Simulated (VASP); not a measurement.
Write the native input for VASP 6.6.1 that does the following.

| Item | Value |
| --- | --- |
| Task | relaxation of cell and atoms |
| Functional | PBE |
| Potentials or basis | VASP PAW PBE potentials, release 64 (Si, C) |
| Cutoff | 600 eV |
| k mesh | 18 × 18 × 2 |
| Occupations | gaussian, width 0.1 eV |
| Spin | no spin polarisation |
| Dipole correction | no |
| Further INCAR settings | ALGO = Normal; EDIFF = 1e-06; IBRION = 2; EDIFFG = -0.01; NSW = 100; ISIF = 3 |

The structure of Si4C lies in POSCAR:

```
Si4C
1.0
    2.8569549245      0.0000000000      0.0000000000
   -1.4284774622      2.4741955421      0.0000000000
    0.0000000000      0.0000000000     17.9189834971
Si C
8 2
Direct
    0.3333333333      0.6666666667      0.8175775479
    0.3333333333      0.6666666667      0.0575963734
    0.3333333333      0.6666666667      0.4424036266
    0.3333333333      0.6666666667      0.6824224521
    0.6666666667      0.3333333333      0.9424036266
    0.6666666667      0.3333333333      0.1824224521
    0.6666666667      0.3333333333      0.3175775479
    0.6666666667      0.3333333333      0.5575963734
    0.3333333333      0.6666666667      0.2500000000
    0.6666666667      0.3333333333      0.7500000000
```

The input as run:

INCAR

```
SYSTEM = Si4C
  PREC = Accurate
  ENCUT = 600
  EDIFF = 1E-6
  ISMEAR = 0
  SIGMA = 0.1
  LREAL = .False.
  LASPH = .True.
  NELM = 60
  ALGO = Normal
  ISIF = 3
  LWAVE = .False.
  LCHARG = .False.
  GGA = PE
  IBRION = 2
  NSW = 100
  EDIFFG = -0.01
```

KPOINTS

```
Automatic mesh
0
Gamma
  18 18 2
  0 0 0
```

Potentials or basis: VASP PAW PBE potentials, release 64 (Si, C).

Command:

```console
$ cat potpaw_PBE.64/Si/POTCAR potpaw_PBE.64/C/POTCAR > POTCAR
$ mpirun -np 1 vasp_std > vasp.out
```

Results of the run:

```json
{
  "Relaxed volume": "12.65 Å³/atom",
  "Relaxed cell": "a = 2.850 Å, b = 2.850 Å, c = 17.976 Å, α = 90.00°, β = 90.00°, γ = 120.00°",
  "Space group after relaxing (to 0.05 Å)": "P6_3/mmc (No. 194)",
  "Energy gained by relaxing": "0.3 meV/atom",
  "Ionic steps": "5",
  "Pressure after relaxing": "0.1 GPa",
  "Largest force after relaxing": "0.005 eV/Å"
}
```

It took 16 min on 1 thread of Intel(R) Xeon(R) Platinum 8488C (Sapphire Rapids) (shared host), peak memory 0.43 GiB.

A second look at the settings:

There is a warning in the output of the VASP run above:

```
Your highest band is occupied at some k-points! Unless you are
performing a calculation for an insulator or semiconductor, without
unoccupied bands, you have included TOO FEW BANDS!! Please increase
the parameter NBANDS in file INCAR to ensure that the highest band
is unoccupied at all k-points. It is always recommended to include
a few unoccupied bands to accelerate the convergence of
molecular-dynamics runs (even for insulators or semiconductors),
since the presence of unoccupied bands improves wavefunction
prediction and helps to suppress 'band-crossings'.
```

With 26 bands the highest one wasn't always empty. A run without an empty band can't tell whether further states should be occupied, and if they should, its results are off.

So the calculation was run again with this line in the INCAR, all else as before:

```
NBANDS = 37
```

The warning no longer appears.

|  | first run | second run |
| --- | --- | --- |
| relaxed volume per atom (Å³) | 12.65 | 12.65 |
| relaxed length of the first cell vector (Å) | 2.850 | 2.850 |
| relaxed length of the third cell vector (Å) | 17.976 | 17.977 |

Here the values hardly move, which could only be known by checking.

Both runs used VASP 6.6.1, the later one in a build with local bug fixes. The second took 11 min on one core of an Intel Xeon 6975P-C, on a shared host.
